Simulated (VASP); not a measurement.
TaAlO3:

```
Ta Al O
1.0
    -2.99989    2.99989    4.09142
     2.99989   -2.99989    4.09142
     2.99989    2.99989   -4.09142
Ta Al O
2 2 6
Cartesian
  0.0000 0.0000 2.0457
  0.0000 0.0000 6.1371
  0.0000 2.9999 0.0000
  2.9999 0.0000 0.0000
  1.9352 -1.0647 4.0914
  1.0647 4.0645 0.0000
  1.0647 1.9352 4.0914
  1.9352 1.0647 0.0000
  0.0000 2.9999 2.0457
  2.9999 0.0000 2.0457
```

The cell was built by a generator and needn't be a form met in nature.

- Program: VASP 6.6.1
- Task: relaxation of cell and atoms
- Functional: PBE
- Potentials or basis: VASP PAW PBE potentials, release 64 (Ta_pv, Al, O)
- Cutoff: 520 eV
- k mesh: 3 × 3 × 3
- Occupations: gaussian, width 0.15 eV
- Spin: no spin polarisation

At the start: pressure -3.7 GPa; volume 14.73 Å³/atom.

Q: How do energy, volume and symmetry change on relaxing?

A: Over 11 steps the energy falls by 1561.6 meV/atom and the volume is 9.68 Å³/atom (-34.3 %); space group Pm-3m (No. 221, to 0.05 Å).

Step by step:
```
step  energy change (eV)  largest force (eV/Å)  pressure (GPa)  volume (Å³)
   1              0.0000               12.1582           -3.68       147.28
   2             -7.7014                0.0096          -21.74       139.31
   3             -8.8756                0.0069          -34.95       138.96
   4             -8.2567                5.2239           75.03        84.14
   5            -13.6531                0.9078           -7.86       106.90
   6            -13.6638                0.9820           -6.24       106.04
   7            -15.0340                0.8712           -2.17        99.58
   8            -15.4654                0.4182            7.83        93.91
   9            -15.5176                0.3322           -5.99        99.65
  10            -15.6110                0.0243           -0.82        97.12
  11            -15.6157                0.0544            0.02        96.82
```

Final structure:
```yaml
crystal:
  lattice:
    - [-2.58055, 2.58055, 3.63475]
    - [2.58055, -2.58055, 3.63475]
    - [2.58055, 2.58055, -3.63475]
  atoms:
    - { symbol: Ta, position: [0.25000, 0.25000, 0.00000] }
    - { symbol: Ta, position: [0.75000, 0.75000, 0.00000] }
    - { symbol: Al, position: [0.50000, 0.00000, 0.50000] }
    - { symbol: Al, position: [0.00000, 0.50000, 0.50000] }
    - { symbol: O, position: [0.25025, 0.75025, 0.00050] }
    - { symbol: O, position: [0.74975, 0.24975, 0.99950] }
    - { symbol: O, position: [0.75025, 0.74975, 0.50000] }
    - { symbol: O, position: [0.24975, 0.25025, 0.50000] }
    - { symbol: O, position: [0.75000, 0.25000, 0.50000] }
    - { symbol: O, position: [0.25000, 0.75000, 0.50000] }
```

Caveat: the k mesh is coarse (spacing up to 0.49 Å⁻¹), so the values aren't converged; the volume moved by over 15 % at a fixed basis, so the end points are rough.

The PBE cell relaxation behind this (10 atoms in its input) took 11 min of wall time on one MPI rank of Intel Xeon Platinum 8175M (Skylake/Cascade Lake). Launch command: `mpirun -np 1 vasp_std > vasp.out`. The host was shared with other jobs.

Follow-up:

There is a warning in the output of the VASP run above:

```
Your highest band is occupied at some k-points! Unless you are
performing a calculation for an insulator or semiconductor, without
unoccupied bands, you have included TOO FEW BANDS!! Please increase
the parameter NBANDS in file INCAR to ensure that the highest band
is unoccupied at all k-points. It is always recommended to include
a few unoccupied bands to accelerate the convergence of
molecular-dynamics runs (even for insulators or semiconductors),
since the presence of unoccupied bands improves wavefunction
prediction and helps to suppress 'band-crossings'.
```

With 38 bands the highest one wasn't always empty. A run without an empty band can't tell whether further states should be occupied, and if they should, its results are off.

The run was repeated with this line in the INCAR, and nothing else changed:

```
NBANDS = 54
```

The warning no longer appears.

|  | first run | second run |
| --- | --- | --- |
| energy per atom, σ → 0 (eV) | -7.7799 | -7.7831 |
| relaxed volume per atom (Å³) | 9.68 | 9.67 |

With the change the energy per atom falls by 0.0032 eV. As far as this setting goes, the second run's values are the better ones. But the second run ends far from its input cell, whose plane waves it kept, so it should be relaxed again from there. The other settings and the input cell are as before, and weren't tested.

Both runs used VASP 6.6.1, the later one in a build with local bug fixes that don't change this comparison. The second took 158 s on one core of an Intel Xeon 6975P-C, on a shared host.
